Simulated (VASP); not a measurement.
# PbS (P-6m2) in VASP: G0W0 quasiparticle levels with PBEsol

Aim: the G0W0 quasiparticle levels of PbS with PBEsol.

Everything below comes from runs of VASP 6.6.1. Logs are shortened: lines on timing, memory, paths and dates and some standing lists are left out, and cuts for length are marked.

### 1 The cell of the first run

The structure is hexagonal, space group P-6m2 (No. 187). Conventional cell: a = 4.090 Å, b = 4.090 Å, c = 3.788 Å, α = 90.00°, β = 90.00°, γ = 120.00°. Pb (site symmetry -6m2) has 6 S at 3.03 Å and 2 Pb at 3.79 Å within 4.0 Å. S (site symmetry -6m2) has 6 Pb at 3.03 Å and 2 S at 3.79 Å within 4.0 Å.

### 2 G0W0 quasiparticle levels, PBEsol

File POSCAR:

```
PbS
1.0
    4.0896977911      0.0000000000      0.0000000000
   -2.0448488956      3.5417821809      0.0000000000
    0.0000000000      0.0000000000      3.7881670000
Pb S
1 1
Direct
    0.0000000000      0.0000000000      0.0000000000
    0.6666666667      0.3333333333      0.5000000000
```

File INCAR.step1:

```
  ALGO = Normal
  EDIFF = 1E-8
  ENCUT = 500
  GGA = PS
  ISMEAR = 0
  LASPH = T
  LCHARG = F
  LREAL = F
  LWAVE = T
  NELM = 60
  PREC = Accurate
  SIGMA = 0.01
```

File INCAR.step2:

```
  ALGO = Exact
  EDIFF = 1E-8
  ENCUT = 500
  GGA = PS
  ISMEAR = 0
  ISTART = 1
  LASPH = T
  LCHARG = F
  LOPTICS = T
  LREAL = F
  LWAVE = T
  NBANDS = 111
  NELM = 1
  PREC = Accurate
  SIGMA = 0.01
```

File INCAR.step3:

```
  ALGO = EVGW0
  EDIFF = 1E-8
  ENCUT = 500
  ENCUTGW = 80.0
  GGA = PS
  ISMEAR = 0
  ISTART = 1
  LASPH = T
  LCHARG = F
  LREAL = F
  LWAVE = F
  NBANDS = 111
  NBANDSGW = 19
  NELMGW = 1
  NOMEGA = 48
  PREC = Accurate
  PRECFOCK = Fast
  SIGMA = 0.01
```

File KPOINTS:

```
k-points
0
Gamma
  3 3 3
```

Potentials or basis: VASP PAW PBE potentials, release 64 (Pb_d_GW, S_GW).

Started as:

```bash
$ cat potpaw_PBE.64/Pb_d_GW/POTCAR potpaw_PBE.64/S_GW/POTCAR > POTCAR
$ cp INCAR.step1 INCAR
$ mpirun -np 1 vasp_std > vasp.out
$ cp INCAR.step2 INCAR
$ mpirun -np 1 vasp_std > vasp.out
$ cp INCAR.step3 INCAR
$ mpirun -np 1 vasp_std > vasp.out
```

OUTCAR:

```text
EDIFF = 1E-8
   ENCUT = 500
   ENCUTGW = 80.0
   GGA = PS
   ISMEAR = 0
   ISTART = 1
   LASPH = T
   LREAL = F
   NELMGW = 1
   PREC = Accurate
   PRECFOCK = Fast

 ion  position               nearest neighbor table
   1  0.000  0.000  0.000-
   2  0.667  0.333  0.500-

  LATTYP: Found a hexagonal cell.
 ALAT       =     4.0896977911
 C/A-ratio  =     0.9262706424

  Lattice vectors:

 A1 = (   4.0896977911,   0.0000000000,   0.0000000000)
 A2 = (  -2.0448488956,   3.5417821809,   0.0000000000)
 A3 = (   0.0000000000,   0.0000000000,   3.7881670000)

Analysis of symmetry for initial positions (statically):
=====================================================================
 Subroutine PRICEL returns:
 Original cell was already a primitive cell.

 Routine SETGRP: Setting up the symmetry group for a
 hexagonal supercell.

 Subroutine GETGRP returns: Found 12 space group operations
 (whereof 12 operations were pure point group operations)
 out of a pool of 24 trial point group operations.

The static configuration has the point symmetry D_3h.

Analysis of symmetry for dynamics (positions and initial velocities):
=====================================================================
 Subroutine PRICEL returns:
 Original cell was already a primitive cell.

 Routine SETGRP: Setting up the symmetry group for a
 hexagonal supercell.

 Subroutine GETGRP returns: Found 12 space group operations
 (whereof 12 operations were pure point group operations)
 out of a pool of 24 trial point group operations.

The dynamic configuration has the point symmetry D_3h.

 Subroutine INISYM returns: Found 12 space group operations
 (whereof 12 operations are pure point group operations),
 and found     1 'primitive' translations

----------------------------------------------------------------------------------------

                                     Primitive cell

  volume of cell :      54.8709

  direct lattice vectors                    reciprocal lattice vectors
     4.089697791  0.000000000  0.000000000     0.244516845  0.141171866  0.000000000
    -2.044848896  3.541782181  0.000000000     0.000000000  0.282343732  0.000000000
     0.000000000  0.000000000  3.788167000     0.000000000  0.000000000  0.263979914

[... 35 lines left out ...]

 Found      6 irreducible k-points:

 Following reciprocal coordinates:
            Coordinates               Weight
  0.000000  0.000000  0.000000      1.000000
  0.333333  0.000000  0.000000      6.000000
  0.333333  0.333333  0.000000      2.000000
  0.000000  0.000000  0.333333      2.000000
  0.333333  0.000000  0.333333     12.000000
  0.333333  0.333333  0.333333      4.000000
   k-points           NKPTS =      6   k-points in BZ     NKDIM =     27   number of bands    NBANDS=    111
   number of dos      NEDOS =    301   number of ions     NIONS =      2
   total plane-waves  NPLWV =  25200
   dimension x,y,z NGX =    30 NGY =   30 NGZ =   28
   dimension x,y,z NGXF=    60 NGYF=   60 NGZF=   56
   ions per type =               1   1
   NGX,Y,Z   is equivalent  to a cutoff of  12.19, 12.19, 12.29 a.u.
   NGXF,Y,Z  is equivalent  to a cutoff of  24.39, 24.39, 24.58 a.u.
 SYSTEM =  unknown system
   PREC   = accura    normal or accurate (medium, high low for compatibility)
   ISTART =      1    job   : 0-new  1-cont  2-samecut
   ICHARG =      0    charge: 1-file 2-atom 10-const
   ISPIN  =      1    spin polarized calculation?
   LNONCOLLINEAR =      F non collinear calculations
   LSORBIT =      F    spin-orbit coupling
   LASPH  =      T    aspherical Exc in radial PAW
   ENCUT  =  500.0 eV  36.75 Ry    6.06 a.u.   7.46  7.46  6.91*2*pi/ulx,y,z
   NELM   =     60;   NELMIN=  2; NELMDL=  0     # of ELM steps
   EDIFF  = 0.1E-07   stopping-criterion for ELM
   LREAL  =      F    real-space projection
   EDIFFG = 0.1E-06   stopping-criterion for IOM
   NSW    =      0    number of steps for IOM
   IBRION =     -1    ionic relax: 0-MD 1-quasi-New 2-CG
   NFREE  =      0    steps in history (QN), initial steepest desc. (CG)
   ISIF   =      0    stress and relaxation
   ISYM   =      3    0-nonsym 1-usesym 2-fastsym
   POTIM  = 0.5000    time-step for ionic-motion
   TEBEG  =    0.0;   TEEND  =   0.0 temperature during run
   PSTRESS=    0.0 pullay stress
   NELECT =      22.0000    total number of electrons
   NUPDOWN=      -1.0000    fix difference up-down
   EMIN   =  10.00;   EMAX   =-10.00  energy-range for DOS
   EFERMI =   0.00;   METHOD = LEGACY
   ISMEAR =     0;   SIGMA  =   0.01  broadening in eV -4-tet -1-fermi 0-gaus
   EFERMI_NEDOS =   21; number of points for ismear=-14 and -15
   IALGO  =     38    algorithm
   IMIX   =      4    mixing-type and parameters
     AMIX     =   0.40;   BMIX     =  1.00
     AMIX_MAG =   1.60;   BMIX_MAG =  1.00
  volume/ion in A,a.u.               =      27.44       185.14
  Fermi-wavevector in a.u.,A,eV,Ry     =   1.207170  2.281220 19.827209  1.457259
  Thomas-Fermi vector in A             =   2.342815
   LORBIT       =      0    0 simple, 1 ext, 2 COOP (PROOUT), +10 PAW based schemes
   GGA     = PS    functional components
   LHFCALC =     T    Hartree Fock is set to
   PRECFOCK=fast      Normal, Fast or Accurate (Low or Medium for compatibility)
   ENCUT4O =  -1.0   cutoff for four orbital integrals eV
   NKREDX  =     1    reduce k-point grid by
   NKREDY  =     1    reduce k-point grid by
   NKREDZ  =     1    reduce k-point grid by
   AEXX    =    1.0000 exact exchange contribution
   HFSCREEN=    0.0000 screening length (either q_TF or 0.3 A-1)
   HFSCREENC=   0.0000 screening length for correlation (either q_TF or 0.3 A-1)
   ENCUTFOCK=  -1.0 apply spherical cutoff to Coloumb kernel
   IVDW    =     0    specifies the selected vdW correction
   LEPSILON=     F    determine dielectric tensor
   LRPA    =     F    only Hartree local field effects (RPA)
   LRPAFORCE           =     F    calculate RPA forces
   ENCUTGW             =  80.0    cutoff for response function in eV
   ENCUTGWSOFT         =  64.0    soft cutoff for Coulomb kernel in GW response function in eV
   ENCUTLF             =  -1.0    cutoff for local field effects
   NELMGW              =     1    number of iterations in solving QP/BSE equation
   NELMHF              =     1    number of iterations in the inner HF iteration
   NKREDLFX            =     1    NKREDLFY  =   1   NKREDLFZ  =   1
 non-spin polarized calculation
 Gauss-broadening in eV      SIGMA  =   0.01
  energy-cutoff  :      500.00
  volume of cell :       54.87
 maximum number of plane-waves:      1409
 NGX is ok and might be reduce to    30
  NGX = 18; NGY = 18; NGZ = 16
   NGX = 15   NGY = 15   NGZ = 13
 maximum number of plane-waves:        93
 NGX is ok and might be reduce to    14

 QP shifts <psi_nk| G(iteration)W_0 |psi_nk>: iteration 1
 for sc-GW calculations column KS-energies equals QP-energies in previous step
 and V_xc(KS)=  KS-energies - (<T + V_ion + V_H > + <T+V_H+V_ion>^1  + <V_x>^1)

 k-point   1 :       0.0000    0.0000    0.0000
  band No.  KS-energies  QP-energies   sigma(KS)   V_xc(KS)     V^pw_x(r,r')   Z            occupation Imag(sigma)

      1    -136.3586    -163.6635     -29.3080       5.3798     -36.1606       0.7872       2.0000       1.2091
      2     -13.6602     -22.3413     -20.6470      -9.8801     -25.1573       0.8063       2.0000       1.1123
      3     -13.6403     -22.3891     -20.7377      -9.8948     -25.2373       0.8069       2.0000       1.1105
      4     -13.6403     -22.3891     -20.7377      -9.8948     -25.2373       0.8069       2.0000       1.1105
      5     -13.5376     -22.3015     -20.8174      -9.9211     -25.3491       0.8043       2.0000       1.1048
      6     -13.5376     -22.3015     -20.8174      -9.9211     -25.3491       0.8043       2.0000       1.1048
[... 113 lines left out ...]
      5     -13.5982     -22.3684     -20.7801      -9.8969     -25.2710       0.8058       2.0000       1.0966
      6     -13.5274     -22.2876     -20.7979      -9.9033     -25.2953       0.8041       2.0000       1.0891
[... 11 lines left out ...]
     18      15.1871      15.8611      -7.7548      -8.5403      -3.2352       0.8580       0.0000      -1.2071
     19      16.2406      17.4597      -9.0099     -10.4485      -4.1866       0.8474       0.0000      -1.2917
```

OUTCAR.step1:

```text
EDIFF = 1E-8
   ENCUT = 500
   GGA = PS
   ISMEAR = 0
   LASPH = T
[... 309 lines left out ...]
 -----------------------------------------------------------------------------------
      0.00000      0.00000      0.00000         0.000000      0.000000      0.000000
      2.04485      1.18059      1.89408        -0.000000     -0.000000      0.000000
 -----------------------------------------------------------------------------------
    total drift:                               -0.000000      0.000000      0.000000

  FREE ENERGIE OF THE ION-ELECTRON SYSTEM (eV)
  ---------------------------------------------------
  free  energy   TOTEN  =        -9.2417547987 eV

  energy  without entropy=       -9.2417547987  energy(sigma->0) =       -9.24175480
```

Wall time 84 s (1 thread of Intel Xeon 6975P-C (Granite Rapids), shared host); peak memory 0.54 GiB.

Results:

```yaml
Band_gap_on_the_k_mesh_mean-field_level: 0.61 eV, indirect (least direct gap 1.66 eV)
Quasiparticle_gap: 1.47 eV
Least_direct_quasiparticle_gap: 2.68 eV
```

Caveat: the k points lie up to 0.59 Å⁻¹ apart; screening cutoff and mesh are small and nothing is extrapolated, so the quasiparticle values aren't converged; spin-orbit coupling is left out, which moves the levels of the heavy elements.

Refining the calculation:

There is a warning in the output of the VASP run above:

```
Automatic setting of frequency mesh for GW failed. Frequency mesh
properly not suitable for determining QP energies. Consider
increasing number of kpoints.
```

The frequency grid, with NOMEGA = 48 and OMEGAMAX left to VASP, is too coarse for a Kohn–Sham gap of 0.61 eV. The warning speaks of k-points, but it appears when OMEGAMAX/NOMEGA is more than about half the Kohn–Sham gap, and a denser frequency grid ends it on the same k mesh.

The run was repeated with these lines in the INCAR, all else as before:

```
NOMEGA = 112
OMEGAMAX = 30
```

The warning no longer appears. A third run, with NOMEGA = 208, tests whether that is enough.

|  | first run | second run | third run |
| --- | --- | --- | --- |
| quasiparticle gap (eV) | 1.47 | 0.80 | 0.78 |
| least direct quasiparticle gap (eV) | 2.68 | 1.93 | 1.92 |

The coarse grid made the gap 0.67 eV wider than the second run's. Refining further moves it by only 0.02 eV, so about 0.78 eV is the value to keep from these settings. The k mesh, the bands and the response cutoff are unchanged, so this says nothing about their convergence.

All runs used VASP 6.6.1, the later ones in a build with local bug fixes that don't change this comparison. The second took 75 s on one core of an Intel Xeon 6975P-C, on a shared host.
